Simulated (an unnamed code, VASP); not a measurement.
# Cross-check of Al between VASP and the unnamed code, part 2 of 2

One calculation is typed for both programs; each brings its own data sets. How far apart do they land? Of the first pair: The structure shown is the start of the unnamed-code relaxation below; VASP solves that cell, so the two are compared at the walk's first step.

VASP 6.6.1 and the unnamed code.

So far. Step 3 (VASP: single point, PBEsol, start cell, pair 1): The run ends at a pressure of -0.77 GPa, with forces up to 0.042 eV/Å.

### Step 6. VASP: single point, PBEsol, relaxed cell, pair 2

Level of this step: PBEsol; plane waves and PAW (Al) (VASP).

The same cell, functional, mesh and smearing now go to VASP, with its own data sets.

The input, INCAR:

```
SYSTEM = Al
PREC = Accurate
ENCUT = 400
EDIFF = 1E-06
NELM = 120
ISMEAR = 1
SIGMA = 0.2
LREAL = .FALSE.
ALGO = Normal
GGA = PS
NBANDS = 10
LORBIT = 11
LWAVE = .FALSE.
LCHARG = .FALSE.
ISIF = 2
LDIPOL = .TRUE.
IDIPOL = 3
DIPOL = 0.5 0.5 0.267
LVHAR = .TRUE.
LASPH = .TRUE.
GGA_COMPAT = .FALSE.
NELMDL = -8
KPAR = 2
```

The input, POSCAR:

```
Al
1.0
    2.7891264669      0.0000028185      0.0000000000
   -1.3945656743      2.4154529654      0.0000000000
    0.0000000000      0.0000000000     33.1300117784
Al
3
Direct
    0.0000000000      0.0000000000      0.1961210020
    0.3333333333      0.6666666667      0.2666010220
    0.6666666667      0.3333333333      0.3370810420
```

The input, KPOINTS:

```
Automatic mesh
0
Gamma
18 18 1
0 0 0
```

Potentials, in the order of the species: Al (PBE family, release 64).

Run with:

```
$ mpirun -np 2 vasp_std
```

Numbers of over 12 decimals in the logs are rounded to 6 here.

The program printed:

```text
[banner, memory and clock lines left out]
running    2 mpi-ranks, on    1 nodes
[...]
[... a notice as in an earlier step ...]

 LDA part: xc-table for (Slater+PW92), standard interpolation
 POSCAR, INCAR and KPOINTS ok, starting setup
[...]
entering main loop
       N       E                     dE             d eps       ncg     rms          rms(c)
DAV:   1     0.251623732125E+02    0.25162E+02   -0.25428E+03   740   0.459E+02
DAV:   2    -0.113316041873E+02   -0.36494E+02   -0.32469E+02  1162   0.872E+01
DAV:   3    -0.120880275640E+02   -0.75642E+00   -0.74502E+00   918   0.152E+01
DAV:   4    -0.121109824197E+02   -0.22955E-01   -0.22949E-01  1140   0.331E+00
[...]
DAV:  22    -0.114757723420E+02   -0.19276E-05   -0.25410E-08   772   0.729E-04    0.543E-04
DAV:  23    -0.114757762392E+02   -0.38972E-05   -0.14154E-07   718   0.811E-04    0.331E-04
DAV:  24    -0.114757765661E+02   -0.32689E-06   -0.19916E-09   654   0.199E-04
   1 F= -.11475777E+02 E0= -.11476749E+02  d E =0.291671E-02
```

Parts of OUTCAR (step 6):

```text
  Total        0.0236365      0.0236365      0.0100087      0.0000000      0.0000000      0.0000000
  in kB        0.1696703      0.1696703      0.0718454      0.0000000      0.0000000      0.0000000
  external PRESSURE =       0.1370620 kB  Pullay stress =       0.0000000 kB

 POSITION                                       TOTAL-FORCE (eV/Angst)
 -----------------------------------------------------------------------------------
      0.00000      0.00000      6.49749         0.000000      0.000000     -0.003655
     -0.00000      1.61030      8.83249         0.000000      0.000000     -0.000000
      1.39456      0.80515     11.16750        -0.000000     -0.000000      0.003655
 -----------------------------------------------------------------------------------
    total drift:                                0.000000     -0.000000     -0.000000

  FREE ENERGIE OF THE ION-ELECTRON SYSTEM (eV)
  ---------------------------------------------------
  free  energy   TOTEN  =       -11.4757765661 eV

  energy  without entropy=      -11.4786932736  energy(sigma->0) =      -11.47674880

[... 1 part as in an earlier step ...]

[... 2 further parts left out ...]
[key lines of the parts left out:]
E-fermi :  -1.1267
```

The run ends at a pressure of 0.01 GPa, with forces up to 0.0037 eV/Å.

### Step 7. Side by side

What differs besides the data sets and the points named for the pairs above, as far as they apply: the cutoff is 420 eV in the unnamed code and 400 eV in VASP. Total energies have different zeros and are not compared.

At this near-relaxed geometry the largest component of a force difference is 4 meV/Å. With vacuum in the cell, a pressure given here is an average over mostly empty space and none of the material.

### Step 8. VASP: zone-centre phonons, PBEsol

Second derivatives magnify differences that forces hide, and they need a tight electronic threshold.

INCAR, as its differences from that of step 6:

```diff
@@ -2,4 +2,4 @@
 PREC = Accurate
-ENCUT = 400
-EDIFF = 1E-06
+ENCUT = 500
+EDIFF = 1E-08
 NELM = 120
@@ -19,2 +19,3 @@
 LVHAR = .TRUE.
+IBRION = 8
 LASPH = .TRUE.
```

POSCAR is that of step 6.

KPOINTS is that of step 6.

Run with:

```
$ mpirun -np 2 vasp_std
```

The program printed:

```text
[... set-up lines as in an earlier step ...]
 entering main loop
       N       E                     dE             d eps       ncg     rms          rms(c)
DAV:   1     0.283106504540E+02    0.28311E+02   -0.28303E+03   740   0.552E+02
DAV:   2    -0.111197565114E+02   -0.39430E+02   -0.32719E+02  1176   0.906E+01
DAV:   3    -0.120828644853E+02   -0.96311E+00   -0.94558E+00   934   0.164E+01
DAV:   4    -0.121119443383E+02   -0.29080E-01   -0.29063E-01  1176   0.361E+00
[...]
DAV:  26    -0.114767310237E+02   -0.44706E-07   -0.57760E-10   800   0.870E-05    0.598E-05
DAV:  27    -0.114767310768E+02   -0.53089E-07   -0.51806E-10   724   0.638E-05    0.128E-05
DAV:  28    -0.114767310786E+02   -0.18103E-08   -0.28557E-12   666   0.205E-05
   1 F= -.11476731E+02 E0= -.11477703E+02  d E =0.291635E-02
 Linear response reoptimize wavefunctions to high precision
DAV:   1    -0.114767310805E+02   -0.18764E-08   -0.68862E-12   706   0.146E-05
DAV:   2    -0.114767310805E+02    0.20691E-10    0.10462E-11   714   0.504E-06
 Linear response DOF=           4
 Linear response progress:
[...]
RMM:   7    -0.298409772273E-02   -0.10617E-06   -0.90996E-10  3433   0.153E-04    0.365E-05
RMM:   8    -0.298408490137E-02    0.12821E-07   -0.30831E-10  3304   0.521E-05    0.623E-06
RMM:   9    -0.298408454217E-02    0.35920E-09   -0.41914E-10  3619   0.169E-05    0.524E-06
 first order change of Fermi-energy  -0.80928E-03
 force on displaced ion       2 direction 1 :  -1.006  -0.000   0.000
 Linear response progress:
  Degree of freedom:   4/  4
       N       E                     dE             d eps       ncg     rms          rms(c)
RMM:   1    -0.262562133902E-01   -0.26256E-01    0.10432E-01  1816   0.100E+00
RMM:   2    -0.255979809362E-01    0.65823E-03   -0.23838E-03  1352   0.282E-01    0.183E-01
RMM:   3    -0.449516497120E-01   -0.19354E-01   -0.35630E-03  1553   0.189E-01    0.365E-01
RMM:   4    -0.195618471836E-01    0.25390E-01   -0.18859E-03  1546   0.131E-01    0.209E-02
[...]
RMM:  19    -0.196816330443E-01    0.18004E-07   -0.48410E-09  1353   0.121E-05    0.812E-07
RMM:  20    -0.196816204587E-01    0.12586E-07    0.13245E-09  1273   0.990E-06    0.231E-07
RMM:  21    -0.196816214966E-01   -0.10380E-08   -0.19875E-09  1120   0.841E-06    0.158E-07
 first order change of Fermi-energy   0.37959E-01
 force on displaced ion       2 direction 3 :  -0.000   0.000  -6.410
 Linear response finished
```

OUTCAR, selected parts (step 8):

```text
  Total        0.0298299      0.0298299      0.0164158      0.0000000      0.0000000      0.0000000
  in kB        0.2141282      0.2141282      0.1178377      0.0000000      0.0000000      0.0000000
  external PRESSURE =       0.1820314 kB  Pullay stress =       0.0000000 kB

 POSITION                                       TOTAL-FORCE (eV/Angst)
 -----------------------------------------------------------------------------------
      0.00000      0.00000      6.49749        -0.000000      0.000000     -0.003872
     -0.00000      1.61030      8.83249        -0.000000      0.000000      0.000000
      1.39456      0.80515     11.16750         0.000000     -0.000000      0.003872
 -----------------------------------------------------------------------------------
    total drift:                               -0.000000      0.000000     -0.000007

[... 1 part as in an earlier step ...]

[... 1 further part left out ...]
```

### Step 9. The unnamed code: zone-centre phonons, PBEsol

The same cell, functional, mesh and smearing now go to the unnamed code, which takes its cutoff from its data sets.

The cell is taken from a series of runs on this material, whose earlier steps may have relaxed, scaled, displaced or heated it; both programs get it as it stands.

The input, input.yaml:

```yaml
crystal:
  lattice:
    - [2.7891264669, 2.8185e-06, 0.0]
    - [-1.3945656743, 2.4154529654, 0.0]
    - [0.0, 0.0, 33.1300117784]
  atoms:
    - { symbol: Al, position: [0.0, 0.0, 0.196121002] }
    - { symbol: Al, position: [0.3333333333, 0.6666666667, 0.266601022] }
    - { symbol: Al, position: [0.6666666667, 0.3333333333, 0.337081042] }
  periodic: [true, true, false]
kpoints:
  mp_grid: { grid: [18, 18, 1] }
hamiltonian:
  xc: pbesol
  pseudopotentials: { kind: paw, paw: { folder: soft_1 }, xc_functional: pbe }
scf:
  occupations: { method: methfessel_paxton, width: 0.2 }
output:
  eigenvalues: true
phonons:
  method: dfpt
```

Run with:

```
$ dft run input.yaml --threads 4 --pin off --max-ram 16384MiB --backend cpu --events-out ev --progress --plain --runs-dir out
```

The program printed:

```text
[...]
ASR residual: 3.166e-5 → 0.000e0 eV/Å²; symmetrization residual: 1.008e-5 eV/Å²
  The last average, over the group as it would stand without the narrowing to the FFT grids, took up to 1.553e-6 eV/Å² of the zone centre's force constants
  ASR residual per site (eV/Å²): 2.27e-5 7.20e-6 3.17e-5
  Γ frequencies (cm⁻¹): 0.00 0.00 0.00 78.67 78.67 122.95 122.95 166.08 308.90
  non-analytic LO–TO correction: not included (Born effective charges unavailable; polar crystals: no LO–TO splitting at Γ)
[key lines of the parts left out:]
SCF converged after 9 iterations
Free energy (F): -1572.847259 eV
Fermi energy:    -3.767635 eV
```

Wall time 34 s (4 threads of Arm Neoverse V1, shared host); peak memory 0.94 GiB.

### Step 10. Differences

What differs besides the data sets and the points named for the pairs above, as far as they apply: the cutoff is 420 eV in the unnamed code and 500 eV in VASP. Total energies have different zeros and are not compared.

The two programs side by side:

| quantity | unnamed code | VASP | difference |
| --- | --- | --- | --- |
| optical mode 1 to 2 (cm⁻¹) | 78.7 | 78.9 | -0.35 % |
| optical mode 3 to 4 (cm⁻¹) | 123.0 | 123.3 | -0.25 % |
| optical mode 5 (cm⁻¹) | 166.1 | 166.3 | -0.14 % |
| optical mode 6 (cm⁻¹) | 308.9 | 309.6 | -0.24 % |

Modes are paired by rising frequency, not by their patterns, so a pair may set unlike modes beside each other; they are those without the splitting of longitudinal modes. With vacuum in the cell, a pressure given here is an average over mostly empty space and none of the material.

### Step 11. Results

```
r.m.s. force difference (single point, PBEsol, start cell, pair 1)                                                   : 1.7 meV/Å
r.m.s. force difference (single point, PBEsol, relaxed cell, pair 2)                                                 : 1.7 meV/Å
r.m.s. difference of the optical zone-centre modes, each program's sorted by frequency (zone-centre phonons, PBEsol) : 0.39 cm⁻¹
```

**Reading.** The r.m.s. force difference is 1.7 meV/Å (single point, PBEsol, relaxed cell, pair 2), within the 12 meV/Å picked in this series as the mark of a large difference. 1 further run of this series is not shown here. Such differences can come from data sets, numerical settings and the points named under the comparisons, not from the functional's error against experiment.

### Rerun: the dipole correction in a response run

The input of VASP's phonon run in step 8 combines linear response (IBRION = 8) with the dipole correction (LDIPOL). VASP doesn't warn of that, but in this version the combination can spoil the modes that move atoms along the normal.

The rerun leaves the dipole correction out. Changes to INCAR:

```diff
-LDIPOL = .TRUE.
-IDIPOL = 3
-DIPOL = 0.5 0.5 0.267
-LVHAR = .TRUE.
```

The runs of the test:

| run | LDIPOL |
| --- | --- |
| first run | on |
| rerun | off |
| finite displacements | on |

The modes in cm⁻¹, with imaginary ones negative and each column sorted, so that a row need not be the same vibration throughout:

| no. | first run | rerun | finite displacements | unnamed code, unchanged |
| --- | --- | --- | --- | --- |
| 1 | -2.4 | -0.1 | 0.0 | 0.0 |
| 2 | -0.1 | -0.1 | 0.0 | 0.0 |
| 3 | -0.1 | 0.0 | 0.0 | 0.0 |
| 4 | 78.9 | 78.9 | 78.9 | 78.7 |
| 5 | 78.9 | 78.9 | 78.9 | 78.7 |
| 6 | 123.3 | 123.3 | 123.3 | 123.0 |
| 7 | 123.3 | 123.3 | 123.3 | 123.0 |
| 8 | 166.3 | 166.3 | 166.4 | 166.1 |
| 9 | 309.6 | 309.6 | 309.6 | 308.9 |

Finite displacements (IBRION = 6) are an independent check, and do work with the dipole correction. Row by row, the rerun and that check differ by at most 0.2 cm⁻¹. The first run was on 2 MPI ranks of AMD EPYC 9R45 (Zen 5), shared host. The new runs used another build of VASP 6.6.1, on 2 MPI ranks of AMD EPYC (Zen 4) in a virtual machine, shared host.

Row by row, the first run and the rerun differ by at most 2.3 cm⁻¹. Row by row, the rerun and the unnamed code differ by at most 0.8 cm⁻¹. The other numbers above are still those of the first settings.

[Lines on the potential files, build, host, timing and source positions are cut from VASP's logs without a mark.]

[Logs are printed without paths, hosts, clocks, repeated set-up lines and the standing remarks that a program may print on its own settings, such as how far it seeks lower states.]

[Hosts, paths, dates, database ids (printed as entryN), source tags and the programs' standing remarks are cut or masked in the printed files.]
